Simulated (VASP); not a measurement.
# InP (F-43m) in VASP: G0W0 quasiparticle levels with PBEsol

Aim: the G0W0 quasiparticle levels of InP with PBEsol.

Everything below comes from runs of VASP 6.6.1. Logs are shortened: lines on timing, memory, paths and dates and some standing lists are left out, and cuts for length are marked.

**1. The cell of the first run**

The structure is cubic, space group F-43m (No. 216). The conventional cell has a = 5.861 Å, b = 5.861 Å, c = 5.861 Å, α = 90.00°, β = 90.00°, γ = 90.00°. Within 3.3 Å of In (site symmetry -43m) lie 4 P at 2.54 Å. P (site symmetry -43m) has 4 In at 2.54 Å within 3.3 Å.

**2. G0W0 quasiparticle levels, PBEsol**

The input, POSCAR:

```
InP
1.0
    0.0000000000      2.9305000000      2.9305000000
    2.9305000000      0.0000000000      2.9305000000
    2.9305000000      2.9305000000      0.0000000000
In P
1 1
Direct
    0.0000000000      0.0000000000      0.0000000000
    0.2500000000      0.2500000000      0.2500000000
```

The input, INCAR.step1:

```
PREC = Accurate ; ENCUT = 500
EDIFF = 1E-8 ; ISMEAR = 0
SIGMA = 0.01 ; LREAL = False
LASPH = True ; NELM = 60
ALGO = Normal ; LWAVE = True
LCHARG = False ; GGA = PS
```

The input, INCAR.step2:

```
PREC = Accurate ; ENCUT = 500
EDIFF = 1E-8 ; ISMEAR = 0
SIGMA = 0.01 ; LREAL = False
LASPH = True ; NELM = 1
ALGO = Exact ; LWAVE = True
LCHARG = False ; GGA = PS
NBANDS = 49 ; LOPTICS = True
ISTART = 1
```

The input, INCAR.step3:

```
PREC = Accurate ; ENCUT = 500
EDIFF = 1E-8 ; ISMEAR = 0
SIGMA = 0.01 ; LREAL = False
LASPH = True ; ALGO = EVGW0
LWAVE = False ; LCHARG = False
GGA = PS ; NELMGW = 1
NBANDS = 49 ; ENCUTGW = 80.0
NOMEGA = 48 ; PRECFOCK = Fast
ISTART = 1 ; NBANDSGW = 17
```

The input, KPOINTS:

```
regular mesh
0
Gamma
  3 3 3
```

Potentials or basis: VASP PAW PBE potentials, release 64 (In_d_GW, P_GW).

The run is started by

```sh
cat potpaw_PBE.64/In_d_GW/POTCAR potpaw_PBE.64/P_GW/POTCAR > POTCAR
cp INCAR.step1 INCAR
mpirun -np 1 vasp_std > vasp.out
cp INCAR.step2 INCAR
mpirun -np 1 vasp_std > vasp.out
cp INCAR.step3 INCAR
mpirun -np 1 vasp_std > vasp.out
```

OUTCAR:

```text
PREC = Accurate
   ENCUT = 500
   EDIFF = 1E-8
   ISMEAR = 0
   LREAL = False
   LASPH = True
   GGA = PS
   NELMGW = 1
   ENCUTGW = 80.0
   PRECFOCK = Fast
   ISTART = 1

 ion  position               nearest neighbor table
   1  0.000  0.000  0.000-   2 2.54   2 2.54   2 2.54   2 2.54
   2  0.250  0.250  0.250-   1 2.54   1 2.54   1 2.54   1 2.54

  LATTYP: Found a face centered cubic cell.
 ALAT       =     5.8610000000

  Lattice vectors:

 A1 = (   0.0000000000,   2.9305000000,   2.9305000000)
 A2 = (   2.9305000000,   0.0000000000,   2.9305000000)
 A3 = (   2.9305000000,   2.9305000000,   0.0000000000)

Analysis of symmetry for initial positions (statically):
=====================================================================
 Subroutine PRICEL returns:
 Original cell was already a primitive cell.

 Routine SETGRP: Setting up the symmetry group for a
 face centered cubic supercell.

 Subroutine GETGRP returns: Found 24 space group operations
 (whereof 24 operations were pure point group operations)
 out of a pool of 48 trial point group operations.

The static configuration has the point symmetry T_d .

Analysis of symmetry for dynamics (positions and initial velocities):
=====================================================================
 Subroutine PRICEL returns:
 Original cell was already a primitive cell.

 Routine SETGRP: Setting up the symmetry group for a
 face centered cubic supercell.

 Subroutine GETGRP returns: Found 24 space group operations
 (whereof 24 operations were pure point group operations)
 out of a pool of 48 trial point group operations.

The dynamic configuration has the point symmetry T_d .

 Subroutine INISYM returns: Found 24 space group operations
 (whereof 24 operations are pure point group operations),
 and found     1 'primitive' translations

----------------------------------------------------------------------------------------

                                     Primitive cell

  volume of cell :      50.3333

  direct lattice vectors                    reciprocal lattice vectors
     0.000000000  2.930500000  2.930500000    -0.170619348  0.170619348  0.170619348
     2.930500000  0.000000000  2.930500000     0.170619348 -0.170619348  0.170619348
     2.930500000  2.930500000  0.000000000     0.170619348  0.170619348 -0.170619348

  length of vectors
     4.144352845  4.144352845  4.144352845     0.295521380  0.295521380  0.295521380

  position of ions in fractional coordinates (direct lattice)
     0.000000000  0.000000000  0.000000000
     0.250000000  0.250000000  0.250000000

  ion indices of the primitive-cell ions
   primitive index   ion index
                 1           1
                 2           2

----------------------------------------------------------------------------------------

 KPOINTS: regular mesh

Automatic generation of k-mesh.
 Grid dimensions read from file:
 generate k-points for:    3    3    3

 Generating k-lattice:

  Cartesian coordinates                     Fractional coordinates (reciprocal lattice)
    -0.056873116  0.056873116  0.056873116     0.333333333  0.000000000  0.000000000
     0.056873116 -0.056873116  0.056873116     0.000000000  0.333333333  0.000000000
     0.056873116  0.056873116 -0.056873116     0.000000000  0.000000000  0.333333333

  Length of vectors
     0.098507127  0.098507127  0.098507127

  Shift w.r.t. Gamma in fractional coordinates (k-lattice)
     0.000000000  0.000000000  0.000000000

 Subroutine IBZKPT returns following result:
 ===========================================

 Found      4 irreducible k-points:

 Following reciprocal coordinates:
            Coordinates               Weight
  0.000000  0.000000  0.000000      1.000000
  0.333333  0.000000  0.000000      8.000000
  0.333333  0.333333  0.000000      6.000000
 -0.333333  0.333333  0.000000     12.000000
   k-points           NKPTS =      4   k-points in BZ     NKDIM =     27   number of bands    NBANDS=     49
   number of dos      NEDOS =    301   number of ions     NIONS =      2
   total plane-waves  NPLWV =  27000
   dimension x,y,z NGX =    30 NGY =   30 NGZ =   30
   dimension x,y,z NGXF=    60 NGYF=   60 NGZF=   60
   ions per type =               1   1
   NGX,Y,Z   is equivalent  to a cutoff of  12.03, 12.03, 12.03 a.u.
   NGXF,Y,Z  is equivalent  to a cutoff of  24.07, 24.07, 24.07 a.u.
 SYSTEM =  unknown system
   PREC   = accura    normal or accurate (medium, high low for compatibility)
   ISTART =      1    job   : 0-new  1-cont  2-samecut
   ICHARG =      0    charge: 1-file 2-atom 10-const
   ISPIN  =      1    spin polarized calculation?
   LNONCOLLINEAR =      F non collinear calculations
   LSORBIT =      F    spin-orbit coupling
   LASPH  =      T    aspherical Exc in radial PAW
   ENCUT  =  500.0 eV  36.75 Ry    6.06 a.u.   7.56  7.56  7.56*2*pi/ulx,y,z
   NELM   =     60;   NELMIN=  2; NELMDL=  0     # of ELM steps
   EDIFF  = 0.1E-07   stopping-criterion for ELM
   LREAL  =      F    real-space projection
   EDIFFG = 0.1E-06   stopping-criterion for IOM
   NSW    =      0    number of steps for IOM
   IBRION =     -1    ionic relax: 0-MD 1-quasi-New 2-CG
   NFREE  =      0    steps in history (QN), initial steepest desc. (CG)
   ISIF   =      0    stress and relaxation
   ISYM   =      3    0-nonsym 1-usesym 2-fastsym
   POTIM  = 0.5000    time-step for ionic-motion
   TEBEG  =    0.0;   TEEND  =   0.0 temperature during run
   PSTRESS=    0.0 pullay stress
   NELECT =      18.0000    total number of electrons
   NUPDOWN=      -1.0000    fix difference up-down
   EMIN   =  10.00;   EMAX   =-10.00  energy-range for DOS
   EFERMI =   0.00;   METHOD = LEGACY
   ISMEAR =     0;   SIGMA  =   0.01  broadening in eV -4-tet -1-fermi 0-gaus
   EFERMI_NEDOS =   21; number of points for ismear=-14 and -15
   IALGO  =     38    algorithm
   IMIX   =      4    mixing-type and parameters
     AMIX     =   0.40;   BMIX     =  1.00
     AMIX_MAG =   1.60;   BMIX_MAG =  1.00
  volume/ion in A,a.u.               =      25.17       169.83
  Fermi-wavevector in a.u.,A,eV,Ry     =   1.162021  2.195901 18.371846  1.350293
  Thomas-Fermi vector in A             =   2.298587
   LORBIT       =      0    0 simple, 1 ext, 2 COOP (PROOUT), +10 PAW based schemes
   GGA     = PS    functional components
   LHFCALC =     T    Hartree Fock is set to
   PRECFOCK=fast      Normal, Fast or Accurate (Low or Medium for compatibility)
   ENCUT4O =  -1.0   cutoff for four orbital integrals eV
   NKREDX  =     1    reduce k-point grid by
   NKREDY  =     1    reduce k-point grid by
   NKREDZ  =     1    reduce k-point grid by
   AEXX    =    1.0000 exact exchange contribution
   HFSCREEN=    0.0000 screening length (either q_TF or 0.3 A-1)
   HFSCREENC=   0.0000 screening length for correlation (either q_TF or 0.3 A-1)
   ENCUTFOCK=  -1.0 apply spherical cutoff to Coloumb kernel
   IVDW    =     0    specifies the selected vdW correction
   LEPSILON=     F    determine dielectric tensor
   LRPA    =     F    only Hartree local field effects (RPA)
   LRPAFORCE           =     F    calculate RPA forces
   ENCUTGW             =  80.0    cutoff for response function in eV
   ENCUTGWSOFT         =  64.0    soft cutoff for Coulomb kernel in GW response function in eV
   ENCUTLF             =  -1.0    cutoff for local field effects
   NELMGW              =     1    number of iterations in solving QP/BSE equation
   NELMHF              =     1    number of iterations in the inner HF iteration
   NKREDLFX            =     1    NKREDLFY  =   1   NKREDLFZ  =   1
 non-spin polarized calculation
 Gauss-broadening in eV      SIGMA  =   0.01
  energy-cutoff  :      500.00
  volume of cell :       50.33
 maximum number of plane-waves:      1283
 NGX is ok and might be reduce to    30
  NGX = 18; NGY = 18; NGZ = 18
   NGX = 15   NGY = 15   NGZ = 15
 maximum number of plane-waves:        89
 NGX is ok and might be reduce to    14

 QP shifts <psi_nk| G(iteration)W_0 |psi_nk>: iteration 1
 for sc-GW calculations column KS-energies equals QP-energies in previous step
 and V_xc(KS)=  KS-energies - (<T + V_ion + V_H > + <T+V_H+V_ion>^1  + <V_x>^1)

 k-point   1 :       0.0000    0.0000    0.0000
  band No.  KS-energies  QP-energies   sigma(KS)   V_xc(KS)     V^pw_x(r,r')   Z            occupation Imag(sigma)

      1     -10.3576     -11.9934     -18.8867     -16.5696     -25.3180       0.7060       2.0000       0.4710
      2     -10.3576     -11.9934     -18.8867     -16.5696     -25.3180       0.7060       2.0000       0.4710
      3     -10.3576     -11.9934     -18.8867     -16.5696     -25.3180       0.7060       2.0000       0.4710
      4     -10.2086     -11.8614     -18.9954     -16.6526     -25.3310       0.7055       2.0000       0.3941
      5     -10.2086     -11.8614     -18.9954     -16.6526     -25.3310       0.7055       2.0000       0.3941
      6      -7.6229      -7.7304     -11.4822     -11.3230     -18.1872       0.6752       2.0000       1.1010
[... 9 lines left out ...]
     16      13.2551      13.9160      -9.4286     -10.3084      -4.5739       0.7511       0.0000      -0.2695
     17      14.8858      15.1125      -7.5056      -7.8055      -2.2331       0.7559       0.0000      -0.4164

 k-point   2 :       0.3333    0.0000    0.0000
  band No.  KS-energies  QP-energies   sigma(KS)   V_xc(KS)     V^pw_x(r,r')   Z            occupation Imag(sigma)

      1     -10.4439     -11.9917     -18.6046     -16.3818     -25.1204       0.6964       2.0000       0.4966
      2     -10.3255     -11.9666     -18.9254     -16.5996     -25.3410       0.7056       2.0000       0.4623
      3     -10.3255     -11.9666     -18.9254     -16.5996     -25.3410       0.7056       2.0000       0.4623
      4     -10.2015     -11.8541     -19.0036     -16.6635     -25.3468       0.7062       2.0000       0.3930
      5     -10.2015     -11.8541     -19.0036     -16.6635     -25.3468       0.7062       2.0000       0.3930
      6      -6.4855      -6.6154     -12.0101     -11.8160     -18.3184       0.6693       2.0000       0.9037
[... 9 lines left out ...]
     16      12.8787      13.4282      -9.0737      -9.8015      -4.1794       0.7549       0.0000      -0.2800
     17      17.5721      18.1708      -8.9564      -9.7462      -3.1747       0.7581       0.0000      -0.7206

 k-point   3 :       0.3333    0.3333    0.0000
  band No.  KS-energies  QP-energies   sigma(KS)   V_xc(KS)     V^pw_x(r,r')   Z            occupation Imag(sigma)

      1     -10.4973     -12.0303     -18.5428     -16.3411     -25.0873       0.6963       2.0000       0.5127
      2     -10.2799     -11.9314     -18.9954     -16.6589     -25.4008       0.7068       2.0000       0.4508
      3     -10.2799     -11.9314     -18.9954     -16.6589     -25.4008       0.7068       2.0000       0.4508
      4     -10.2461     -11.8876     -18.9185     -16.5861     -25.2607       0.7038       2.0000       0.4020
      5     -10.1821     -11.8336     -19.0182     -16.6826     -25.3658       0.7071       2.0000       0.3871
      6      -6.0994      -6.2276     -12.0809     -11.8889     -18.2522       0.6683       2.0000       0.8444
[... 9 lines left out ...]
     16      17.0473      17.5406      -8.3147      -8.9652      -2.7793       0.7583       0.0000      -0.5906
     17      17.9766      18.6316      -9.6536     -10.5340      -3.7565       0.7440       0.0000      -0.8161

 k-point   4 :      -0.3333    0.3333    0.0000
  band No.  KS-energies  QP-energies   sigma(KS)   V_xc(KS)     V^pw_x(r,r')   Z            occupation Imag(sigma)

      1     -10.4931     -12.0061     -18.5077     -16.3299     -25.0774       0.6947       2.0000       0.5165
      2     -10.2973     -11.9394     -18.9530     -16.6178     -25.3494       0.7032       2.0000       0.4418
      3     -10.2780     -11.9304     -18.9971     -16.6619     -25.4038       0.7076       2.0000       0.4533
      4     -10.2229     -11.8686     -18.9639     -16.6280     -25.3092       0.7045       2.0000       0.3958
      5     -10.1965     -11.8470     -18.9980     -16.6617     -25.3436       0.7065       2.0000       0.3896
      6      -5.3385      -5.4754     -12.6054     -12.4033     -18.5886       0.6773       2.0000       0.7407
[... 9 lines left out ...]
     16      16.8785      17.4029      -8.6261      -9.3242      -3.0331       0.7511       0.0000      -0.5716
     17      17.7812      18.3029      -8.7537      -9.4497      -3.0277       0.7497       0.0000      -0.6885
```

Wall time 36 s (1 thread of Intel Xeon 6975P-C (Granite Rapids), shared host); peak memory 0.34 GiB.

Results:

* Band gap on the k mesh, mean-field level: 0.57 eV, direct
* Quasiparticle gap: 1.18 eV
* Least direct quasiparticle gap: 1.18 eV

Mean-field levels at points of the mesh, in eV from the valence-band top:
| k point | band 7 | band 8 | band 9 | band 10 | band 11 | band 12 |
| --- | --- | --- | --- | --- | --- | --- |
| (0.00, 0.00, 0.00) | 0.00 | 0.00 | 0.00 | 0.57 | 3.92 | 3.92 |

Caveat: the k points lie up to 0.62 Å⁻¹ apart; screening cutoff and mesh are small and nothing is extrapolated, so the quasiparticle values aren't converged; spin-orbit coupling is left out, which moves the levels of the heavy elements.

Checking the settings:

The output of the VASP run above holds a warning:

```
Automatic setting of frequency mesh for GW failed. Frequency mesh
properly not suitable for determining QP energies. Consider
increasing number of kpoints.
```

The frequency grid, with NOMEGA = 48 and OMEGAMAX left to VASP, is too coarse for a Kohn–Sham gap of 0.57 eV. The warning speaks of k-points, but it appears when OMEGAMAX/NOMEGA is more than about half the Kohn–Sham gap, and a denser frequency grid ends it on the same k mesh.

So the calculation was run again with these lines in the INCAR, all else as before:

```
NOMEGA = 128
OMEGAMAX = 30
```

The warning no longer appears. A third run, with NOMEGA = 224, tests whether that is enough.

|  | first run | second run | third run |
| --- | --- | --- | --- |
| quasiparticle gap (eV) | 1.18 | 1.19 | 1.16 |

Here the coarse grid did little harm: the three gaps lie within 0.03 eV. That could only be known by checking. The k mesh, the bands and the response cutoff are unchanged, so this says nothing about their convergence.

All runs used VASP 6.6.1, the later ones in a build with local bug fixes that don't change this comparison. The second took 50 s on one core of an Intel Xeon 6975P-C, on a shared host.
